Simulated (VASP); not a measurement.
# From one sheet to two: 1T-CaI2 monolayer, part 5 of 8

Aim: relax 1T-CaI2 monolayer, place its levels against the vacuum, then find how two sheets stack and bind.

VASP 6.6.1, plane waves and PAW; the level of theory is named at each step.

So far. Step 6 (The slab in a field, field 0.1): Energy at zero smearing: -60.82561 eV.

## (7) With spin-orbit coupling

This step: r2SCAN with rVV10, spin-orbit coupling; plane waves and PAW (Ca_pv, I) (VASP 6.6.1).

For heavy elements spin-orbit coupling shifts the highest filled levels.

INCAR

```
SYSTEM = CaI2
PREC = Normal
ENCUT = 350
EDIFF = 1E-06
NELM = 120
ISMEAR = 0
SIGMA = 0.03
LREAL = .FALSE.
ALGO = Normal
METAGGA = R2SCAN
LUSE_VDW = .TRUE.
IVDW_NL = 2
BPARAM = 11.95
CPARAM = 0.0093
LASPH = .TRUE.
LNONCOLLINEAR = .TRUE.
MAGMOM = 0 0 0 0 0 0 0 0 0
NBANDS = 34
GGA_COMPAT = .FALSE.
LSORBIT = .TRUE.
LWAVE = .FALSE.
LCHARG = .FALSE.
KPAR = 4
IDIPOL = 3
LDIPOL = .TRUE.
DIPOL = 0.5 0.5 0.5
```

POSCAR

```
CaI2
1.0
    4.4706327046      0.0000000000      0.0000000000
   -2.2353163523      3.8716814932      0.0000000000
    0.0000000000      0.0000000000     22.0000000000
Ca I
1 2
Direct
    0.0000000000      0.0000000000      0.5000000000
    0.3333333333      0.6666666667      0.4188778001
    0.6666666667      0.3333333333      0.5811221999
```

KPOINTS

```
Automatic mesh
0
Gamma
9 9 1
0 0 0
```

KPOINTS_OPT

```
Line mode
14
Line-mode
Reciprocal
  0.00000000   0.00000000   0.00000000 GAMMA
  0.50000000   0.00000000   0.00000000 M

  0.50000000   0.00000000   0.00000000 M
  0.33333333   0.33333333   0.00000000 K

  0.33333333   0.33333333   0.00000000 K
  0.00000000   0.00000000   0.00000000 GAMMA
```

PAW data sets: Ca_pv and I (PBE family, release 64).

Launch:

```bash
$ mpirun -np 4 vasp_ncl
```

The program printed:

```text
[... set-up lines as in an earlier step ...]
 entering main loop
       N       E                     dE             d eps       ncg     rms          rms(c)
Total rVV10 correction in eV:      0.8106849    27.9805997
Total rVV10 correction in eV:      0.8106849    27.9805997
Total rVV10 correction in eV:      0.8106849    27.9805997
Total rVV10 correction in eV:      0.8106849    27.9805997
DAV:   1     0.132486694000E+03    0.13249E+03   -0.60606E+03   934   0.757E+02
DAV:   2    -0.309210882948E+02   -0.16341E+03   -0.15938E+03   998   0.225E+02
DAV:   3    -0.614343588159E+02   -0.30513E+02   -0.30204E+02  1058   0.108E+02
DAV:   4    -0.635260069560E+02   -0.20916E+01   -0.20875E+01  1200   0.336E+01
DAV:   5    -0.635988752651E+02   -0.72868E-01   -0.72789E-01  1456   0.620E+00    0.677E+00
Total rVV10 correction in eV:      0.8184484    27.9819817
Total rVV10 correction in eV:      0.8184484    27.9819817
Total rVV10 correction in eV:      0.8184484    27.9819817
Total rVV10 correction in eV:      0.8184484    27.9819817
DAV:   6    -0.610414796130E+02    0.25574E+01   -0.54405E-01  1068   0.647E+00    0.452E+00
Total rVV10 correction in eV:      0.8261770    27.9825704
Total rVV10 correction in eV:      0.8261770    27.9825704
Total rVV10 correction in eV:      0.8261770    27.9825704
Total rVV10 correction in eV:      0.8261770    27.9825704
DAV:   7    -0.610440461531E+02   -0.25665E-02   -0.87888E-02  1432   0.274E+00    0.284E+00
Total rVV10 correction in eV:      0.8391232    27.9832820
Total rVV10 correction in eV:      0.8391232    27.9832820
Total rVV10 correction in eV:      0.8391232    27.9832820
Total rVV10 correction in eV:      0.8391232    27.9832820
DAV:   8    -0.610489230794E+02   -0.48769E-02   -0.44957E-02  1088   0.154E+00    0.576E-01
Total rVV10 correction in eV:      0.8409727    27.9831925
Total rVV10 correction in eV:      0.8409727    27.9831925
Total rVV10 correction in eV:      0.8409727    27.9831925
Total rVV10 correction in eV:      0.8409727    27.9831925
DAV:   9    -0.610500436695E+02   -0.11206E-02   -0.37379E-03  1456   0.513E-01    0.365E-01
Total rVV10 correction in eV:      0.8417692    27.9831310
Total rVV10 correction in eV:      0.8417692    27.9831310
Total rVV10 correction in eV:      0.8417692    27.9831310
Total rVV10 correction in eV:      0.8417692    27.9831310
DAV:  10    -0.610506344455E+02   -0.59078E-03   -0.25076E-04  1248   0.117E-01    0.234E-01
Total rVV10 correction in eV:      0.8425522    27.9829752
Total rVV10 correction in eV:      0.8425522    27.9829752
Total rVV10 correction in eV:      0.8425522    27.9829752
Total rVV10 correction in eV:      0.8425522    27.9829752
DAV:  11    -0.610512604846E+02   -0.62604E-03   -0.13847E-04  1120   0.801E-02    0.136E-01
Total rVV10 correction in eV:      0.8436329    27.9826391
Total rVV10 correction in eV:      0.8436329    27.9826391
[...]
Total rVV10 correction in eV:      0.8453366    27.9806554
DAV: 119    -0.610546332164E+02   -0.73434E-05   -0.58433E-05   856   0.748E-02    0.923E-03
Total rVV10 correction in eV:      0.8453364    27.9806533
Total rVV10 correction in eV:      0.8453364    27.9806533
Total rVV10 correction in eV:      0.8453364    27.9806533
Total rVV10 correction in eV:      0.8453364    27.9806533
DAV: 120    -0.610546548166E+02   -0.21600E-04   -0.34122E-05   888   0.591E-02
 -----------------------------------------------------------------------------
|                                                                             |
|           W    W    AA    RRRRR   N    N  II  N    N   GGGG   !!!           |
|           W    W   A  A   R    R  NN   N  II  NN   N  G    G  !!!           |
|           W    W  A    A  R    R  N N  N  II  N N  N  G       !!!           |
|           W WW W  AAAAAA  RRRRR   N  N N  II  N  N N  G  GGG   !            |
|           WW  WW  A    A  R   R   N   NN  II  N   NN  G    G                |
|           W    W  A    A  R    R  N    N  II  N    N   GGGG   !!!           |
|                                                                             |
|     The electronic self-consistency was not achieved in the given           |
|     number of steps (NELM). The forces and other quantities evaluated       |
|     might not be reliable so examine the results carefully. If you find     |
|     spurious results, we suggest increasing NELM, if you were close to      |
|     convergence or switching to a different ALGO or adjusting the           |
|     density mixing parameters otherwise.                                    |
|                                                                             |
 -----------------------------------------------------------------------------

Total rVV10 correction in eV:      0.8453498    27.9805856
Total rVV10 correction in eV:      0.8453498    27.9805856
Total rVV10 correction in eV:      0.8453498    27.9805856
Total rVV10 correction in eV:      0.8453498    27.9805856
Total rVV10 correction in eV:      0.8453356    27.9806431
Total rVV10 correction in eV:      0.8453356    27.9806431
Total rVV10 correction in eV:      0.8453356    27.9806431
Total rVV10 correction in eV:      0.8453356    27.9806431
   1 F= -.61054655E+02 E0= -.61054655E+02  d E =-.939805E-15  mag=    -0.0000    -0.0000    -0.0000
 Start KPOINTS_OPT (optional k-point list driver)
k-point batch [1-12\42]
       N       E                     dE             ncg
DAV:   1    -0.104396491028E+04   -0.30678E+04      928
DAV:   2    -0.296178171241E+04   -0.19178E+04     1008
DAV:   3    -0.334467484235E+04   -0.38289E+03     1108
DAV:   4    -0.336903086201E+04   -0.24356E+02     1176
[...]
DAV:   8    -0.336982618954E+04   -0.55026E-04     1496
DAV:   9    -0.336982619124E+04   -0.16996E-05     1136
DAV:  10    -0.336982619136E+04   -0.12543E-06      872
[...]
k-point batch [37-42\42]
       N       E                     dE             ncg
DAV:   1     0.171640678291E+04   -0.78480E+03      490
DAV:   2     0.786904605057E+03   -0.92950E+03      486
DAV:   3     0.585111017685E+03   -0.20179E+03      592
[... 3 lines left out ...]
DAV:   7     0.573131442414E+03   -0.44773E-03      680
DAV:   8     0.573131421799E+03   -0.20615E-04      744
DAV:   9     0.573131421114E+03   -0.68538E-06      504
```

The job ended after 22 min (4 MPI ranks of Intel Xeon 6975P-C (Granite Rapids), shared host; peak memory 3.2 GiB).

Parts of OUTCAR (step 7):

```text
 k-point     1 :       0.0000    0.0000    0.0000
  band No.  band energies     occupation
    ...
     18      -4.7910      1.00000
     19      -4.3718      1.00000
     20      -4.3718      1.00000
     21      -4.1076      1.00000
     22      -4.1060      1.00000
     23       0.7111      0.00000
     24       0.7111      0.00000
     25       0.7451      0.00000
     26       0.7452      0.00000
     27       0.7509      0.00000
    ...

  Total        0.0484477      0.0484477     -0.0133613     -0.0000000      0.0000000     -0.0000000
  in kB        0.2038415      0.2038415     -0.0562169     -0.0000000      0.0000000     -0.0000000
  external PRESSURE =       0.1171554 kB  Pullay stress =       0.0000000 kB

 POSITION                                       TOTAL-FORCE (eV/Angst)
 -----------------------------------------------------------------------------------
      0.00000      0.00000     11.00000         0.000000      0.000000      0.000000
     -0.00000      2.58112      9.21531         0.000000      0.000000      0.004849
      2.23532      1.29056     12.78469        -0.000000     -0.000000     -0.004849
 -----------------------------------------------------------------------------------
    total drift:                               -0.000000      0.000000      0.000000

  FREE ENERGIE OF THE ION-ELECTRON SYSTEM (eV)
  ---------------------------------------------------
  free  energy   TOTEN  =       -61.0546548166 eV

  energy  without entropy=      -61.0546548166  energy(sigma->0) =      -61.05465482

 vacuum level on the upper side and lower side of the slab         2.597         2.597

 Spin-Orbit-Coupling matrix elements
 Ion:    1  E_soc:     -0.0051531
 Ion:    2  E_soc:     -0.2310383
 Ion:    3  E_soc:     -0.2310383

[... 8 parts as in an earlier step ...]

[... 11 further parts left out ...]
[key lines of the parts left out:]
E-fermi :  -3.9534
```

The electronic loop did not meet EDIFF within NELM cycles, so this run is left out of the comparison.

## (8) A rigid stacking

This step: r2SCAN with rVV10; plane waves and PAW (Ca_pv, I) (VASP 6.6.1).

System of this step: bilayer of 1T-CaI2 monolayer. The cell holds 6 atoms: 2 Ca and 4 I. Its edges and angles: a = 4.471 Å, b = 4.471 Å, c = 27.239 Å, α = 90.0°, β = 90.0°, γ = 120.0°. upper sheet same orientation, shifted by (0.00, 0.00). Vacuum lies along c.

Two rigid sheets are set at a typed distance in several high-symmetry stackings, to find where to start. The upper sheet is shifted or turned in the plane and never flipped over.

Changes to INCAR since step 7:

```diff
@@ -3,3 +3,3 @@
 ENCUT = 350
-EDIFF = 1E-06
+EDIFF = 1E-05
 NELM = 120
@@ -15,7 +15,4 @@
 LASPH = .TRUE.
-LNONCOLLINEAR = .TRUE.
-MAGMOM = 0 0 0 0 0 0 0 0 0
-NBANDS = 34
-GGA_COMPAT = .FALSE.
-LSORBIT = .TRUE.
+NBANDS = 28
+LORBIT = 11
 LWAVE = .FALSE.
```

POSCAR

```
CaI2
1.0
    4.4706327046      0.0000000000      0.0000000000
   -2.2353163523      3.8716814932      0.0000000000
    0.0000000000      0.0000000000     27.2387535912
Ca I
2 4
Direct
    0.0000000000      0.0000000000      0.3775755900
    0.0000000000      0.0000000000      0.6224244100
    0.3333333300      0.6666666700      0.3120553900
    0.6666666700      0.3333333300      0.4430957800
    0.3333333300      0.6666666700      0.5569042200
    0.6666666700      0.3333333300      0.6879446100
```

KPOINTS is that of step 7.

Launch:

```bash
$ mpirun -np 4 vasp_std
```

The program printed:

```text
[banner, memory and clock lines left out]
running    4 mpi-ranks, on    1 nodes
 distrk:  each k-point on    1 cores,    4 groups
 distr:  one band on    1 cores,    1 groups

 POSCAR found type information on POSCAR CaI
 POSCAR found :  2 types and       6 ions
 [... a notice as in an earlier step ...]

 [... a notice as in an earlier step ...]

 LDA part: xc-table for (None), standard interpolation
 POSCAR, INCAR and KPOINTS ok, starting setup
 FFT: planning ... GRIDC
 FFT: planning ... GRID_SOFT
[... 14 lines left out ...]
Total rVV10 correction in eV:      1.4722295    55.9622726
Total rVV10 correction in eV:      1.4722295    55.9622726
Total rVV10 correction in eV:      1.4722295    55.9622726
DAV:   6    -0.121750471314E+03    0.51452E+01   -0.13197E+00   848   0.797E+00    0.484E+00
Total rVV10 correction in eV:      1.5145088    55.9628798
Total rVV10 correction in eV:      1.5145088    55.9628798
Total rVV10 correction in eV:      1.5145088    55.9628798
Total rVV10 correction in eV:      1.5145088    55.9628798
DAV:   7    -0.121766309447E+03   -0.15838E-01   -0.36217E-01  1160   0.436E+00    0.137E+00
Total rVV10 correction in eV:      1.5177460    55.9625947
Total rVV10 correction in eV:      1.5177460    55.9625947
Total rVV10 correction in eV:      1.5177460    55.9625947
Total rVV10 correction in eV:      1.5177460    55.9625947
DAV:   8    -0.121772764787E+03   -0.64553E-02   -0.26463E-02   984   0.815E-01    0.120E+00
Total rVV10 correction in eV:      1.5218148    55.9625653
Total rVV10 correction in eV:      1.5218148    55.9625653
Total rVV10 correction in eV:      1.5218148    55.9625653
Total rVV10 correction in eV:      1.5218148    55.9625653
DAV:   9    -0.121774772213E+03   -0.20074E-02   -0.24723E-03  1144   0.288E-01    0.914E-01
Total rVV10 correction in eV:      1.5303301    55.9622591
Total rVV10 correction in eV:      1.5303301    55.9622591
Total rVV10 correction in eV:      1.5303301    55.9622591
Total rVV10 correction in eV:      1.5303301    55.9622591
DAV:  10    -0.121778087085E+03   -0.33149E-02   -0.24615E-03   816   0.369E-01    0.335E-01
Total rVV10 correction in eV:      1.5341128    55.9621772
Total rVV10 correction in eV:      1.5341128    55.9621772
Total rVV10 correction in eV:      1.5341128    55.9621772
Total rVV10 correction in eV:      1.5341128    55.9621772
DAV:  11    -0.121777897842E+03    0.18924E-03   -0.13899E-03   920   0.208E-01    0.891E-02
Total rVV10 correction in eV:      1.5347219    55.9619787
Total rVV10 correction in eV:      1.5347219    55.9619787
Total rVV10 correction in eV:      1.5347219    55.9619787
Total rVV10 correction in eV:      1.5347219    55.9619787
DAV:  12    -0.121778245807E+03   -0.34796E-03   -0.14714E-04  1184   0.616E-02    0.530E-02
Total rVV10 correction in eV:      1.5358040    55.9616233
Total rVV10 correction in eV:      1.5358040    55.9616233
Total rVV10 correction in eV:      1.5358040    55.9616233
Total rVV10 correction in eV:      1.5358040    55.9616233
DAV:  13    -0.121778851674E+03   -0.60587E-03   -0.20482E-04   816   0.668E-02    0.140E-02
Total rVV10 correction in eV:      1.5361718    55.9614392
Total rVV10 correction in eV:      1.5361718    55.9614392
Total rVV10 correction in eV:      1.5361718    55.9614392
Total rVV10 correction in eV:      1.5361718    55.9614392
DAV:  14    -0.121779090197E+03   -0.23852E-03   -0.30415E-05   772   0.254E-02    0.297E-02
Total rVV10 correction in eV:      1.5364000    55.9611896
Total rVV10 correction in eV:      1.5364000    55.9611896
Total rVV10 correction in eV:      1.5364000    55.9611896
Total rVV10 correction in eV:      1.5364000    55.9611896
DAV:  15    -0.121779490199E+03   -0.40000E-03   -0.63487E-05   712   0.338E-02    0.173E-02
Total rVV10 correction in eV:      1.5363978    55.9611648
Total rVV10 correction in eV:      1.5363978    55.9611648
Total rVV10 correction in eV:      1.5363978    55.9611648
Total rVV10 correction in eV:      1.5363978    55.9611648
DAV:  16    -0.121779584824E+03   -0.94624E-04   -0.64660E-06   684   0.146E-02    0.650E-03
Total rVV10 correction in eV:      1.5363810    55.9611647
Total rVV10 correction in eV:      1.5363810    55.9611647
Total rVV10 correction in eV:      1.5363810    55.9611647
Total rVV10 correction in eV:      1.5363810    55.9611647
DAV:  17    -0.121779611319E+03   -0.26496E-04   -0.10404E-06   496   0.750E-03    0.566E-03
Total rVV10 correction in eV:      1.5363285    55.9611647
Total rVV10 correction in eV:      1.5363285    55.9611647
Total rVV10 correction in eV:      1.5363285    55.9611647
Total rVV10 correction in eV:      1.5363285    55.9611647
DAV:  18    -0.121779671387E+03   -0.60068E-04   -0.85186E-06   612   0.145E-02    0.489E-03
Total rVV10 correction in eV:      1.5363077    55.9611649
Total rVV10 correction in eV:      1.5363077    55.9611649
Total rVV10 correction in eV:      1.5363077    55.9611649
Total rVV10 correction in eV:      1.5363077    55.9611649
DAV:  19    -0.121779677883E+03   -0.64958E-05   -0.12391E-06   516   0.756E-03
Total rVV10 correction in eV:      1.5363045    55.9611683
Total rVV10 correction in eV:      1.5363045    55.9611683
Total rVV10 correction in eV:      1.5363045    55.9611683
Total rVV10 correction in eV:      1.5363045    55.9611683
Total rVV10 correction in eV:      1.5363067    55.9611650
Total rVV10 correction in eV:      1.5363067    55.9611650
Total rVV10 correction in eV:      1.5363067    55.9611650
Total rVV10 correction in eV:      1.5363067    55.9611650
   1 F= -.12177968E+03 E0= -.12177968E+03  d E =-.183552E-12
```

The job ended after 90 s (4 MPI ranks; peak memory 1.8 GiB).

OUTCAR, selected parts (step 8):

```text
   k-points           NKPTS =     12   k-points in BZ     NKDIM =     12   number of bands    NBANDS=     28

   ENCUT  =  350.0 eV  25.72 Ry    5.07 a.u.   6.82  6.82 41.55*2*pi/ulx,y,z

   NELECT =      44.0000    total number of electrons

 E-fermi :  -2.6051

 k-point     1 :       0.0000    0.0000    0.0000
  band No.  band energies     occupation
    ...
     18      -2.9489      2.00000
     19      -2.9489      2.00000
     20      -2.8303      2.00000
     21      -2.8302      2.00000
     22      -2.7877      2.00000
     23       2.2260      0.00000
     24       2.2443      0.00000
     25       2.2845      0.00000
     26       2.2848      0.00000
     27       2.3314      0.00000
    ...

  Total        0.1572501      0.1572501      0.4780913     -0.0000000      0.0000000      0.0000000
  in kB        0.5343743      0.5343743      1.6246716     -0.0000000      0.0000000      0.0000000
  external PRESSURE =       0.8978067 kB  Pullay stress =       0.0000000 kB

 POSITION                                       TOTAL-FORCE (eV/Angst)
 -----------------------------------------------------------------------------------
      0.00000      0.00000     10.28469         0.000000     -0.000000     -0.022808
      0.00000      0.00000     16.95407        -0.000000      0.000000      0.022808
     -0.00000      2.58112      8.50000         0.000000     -0.000000      0.020788
      2.23532      1.29056     12.06938         0.000000     -0.000000     -0.193730
     -0.00000      2.58112     15.16938        -0.000000      0.000000      0.193730
      2.23532      1.29056     18.73875        -0.000000      0.000000     -0.020788
 -----------------------------------------------------------------------------------
    total drift:                                0.000000     -0.000000     -0.000000

  FREE ENERGIE OF THE ION-ELECTRON SYSTEM (eV)
  ---------------------------------------------------
  free  energy   TOTEN  =      -121.7796778833 eV

  energy  without entropy=     -121.7796778833  energy(sigma->0) =     -121.77967788

 vacuum level on the upper side and lower side of the slab         4.020         4.020

[... 3 parts as in an earlier step ...]

[... 13 further parts left out ...]
```

Numbers from this step:

| Item | Value |
| --- | --- |
| electronic cycles | 19 |
| electrons | 44 |
| free energy (TOTEN) | -121.7797 eV |
| Fermi energy | -2.605 eV |
| dipole moment | 0, 0, 0 e·Å |
| gap on the k-mesh | 4.096 eV |
| least direct gap on the k-mesh | 4.615 eV |

Force by atom:

```csv
atom,x (eV/Å),y (eV/Å),z (eV/Å),size
Ca1,0.000,0.000,-0.023,0.023
Ca2,0.000,0.000,0.023,0.023
I3,0.000,0.000,0.021,0.021
I4,0.000,0.000,-0.194,0.194
I5,0.000,0.000,0.194,0.194
I6,0.000,0.000,-0.021,0.021
```

Energy at zero smearing: -121.77968 eV.

## Getting the failed run to converge

The band run in step 7 didn't reach self-consistency in the 120 steps that NELM allowed.

VASP says so:

```text
 -----------------------------------------------------------------------------
|                                                                             |
|           W    W    AA    RRRRR   N    N  II  N    N   GGGG   !!!           |
|           W    W   A  A   R    R  NN   N  II  NN   N  G    G  !!!           |
|           W    W  A    A  R    R  N N  N  II  N N  N  G       !!!           |
|           W WW W  AAAAAA  RRRRR   N  N N  II  N  N N  G  GGG   !            |
|           WW  WW  A    A  R   R   N   NN  II  N   NN  G    G                |
|           W    W  A    A  R    R  N    N  II  N    N   GGGG   !!!           |
|                                                                             |
|     The electronic self-consistency was not achieved in the given           |
|     number of steps (NELM). The forces and other quantities evaluated       |
|     might not be reliable so examine the results carefully. If you find     |
|     spurious results, we suggest increasing NELM, if you were close to      |
|     convergence or switching to a different ALGO or adjusting the           |
|     density mixing parameters otherwise.                                    |
|                                                                             |
 -----------------------------------------------------------------------------
```

The first run and the new tries:

| run | outcome | wall time |
| --- | --- | --- |
| first run | not converged after 120 cycles | 22 min |
| the same settings | not converged after 120 cycles | 14 min |
| more electronic steps | not converged after 400 cycles | 54 min |
| gentler mixing of the density and more electronic steps | converged after 245 cycles | 28 min |

The first run was on 4 MPI ranks of Intel Xeon 6975P-C (Granite Rapids), shared host. The new runs used another build of VASP 6.6.1, on 16 MPI ranks of AMD EPYC (Zen 3) in a virtual machine, shared host. The input that worked differs from the first in these lines:

```diff
-NELM = 120
+NELM = 400
+AMIN = 0.01
+AMIX = 0.1
+BMIX = 1
+AMIX_MAG = 0.4
+BMIX_MAG = 1
```

VASP rounds the bands to 36 for these ranks. Started by `mpirun -np 16 vasp_ncl`, it ends with:

```text
DAV: 245    -0.610544148850E+02    0.76140E-06   -0.28897E-06   776   0.167E-02
Total rVV10 correction in eV:      0.8453412    27.9805856
Total rVV10 correction in eV:      0.8453412    27.9805856
Total rVV10 correction in eV:      0.8453412    27.9805856
Total rVV10 correction in eV:      0.8453412    27.9805856
Total rVV10 correction in eV:      0.8453283    27.9806975
Total rVV10 correction in eV:      0.8453283    27.9806975
Total rVV10 correction in eV:      0.8453283    27.9806975
Total rVV10 correction in eV:      0.8453283    27.9806975
   1 F= -.61054415E+02 E0= -.61054415E+02  d E =-.502431E-13  mag=    -0.0000     0.0000     0.0000
```

Among its results: energy -61.0544 eV; gap 3.981 eV. A cycle that is hard to converge can have several self-consistent states close together, and this doesn't show that it found the lowest.

[end of part 5 of 8]

[Lines on the potential files, build, host, timing and source positions are cut from VASP's logs without a mark.]

[Logs are printed without paths, hosts, clocks, repeated set-up lines and the standing remarks that a program may print on its own settings, such as how far it seeks lower states.]

[Hosts, paths, dates, database ids (printed as entryN), source tags and the programs' standing remarks are cut or masked in the printed files.]

[Runs that stopped without an error message from VASP are left out.]
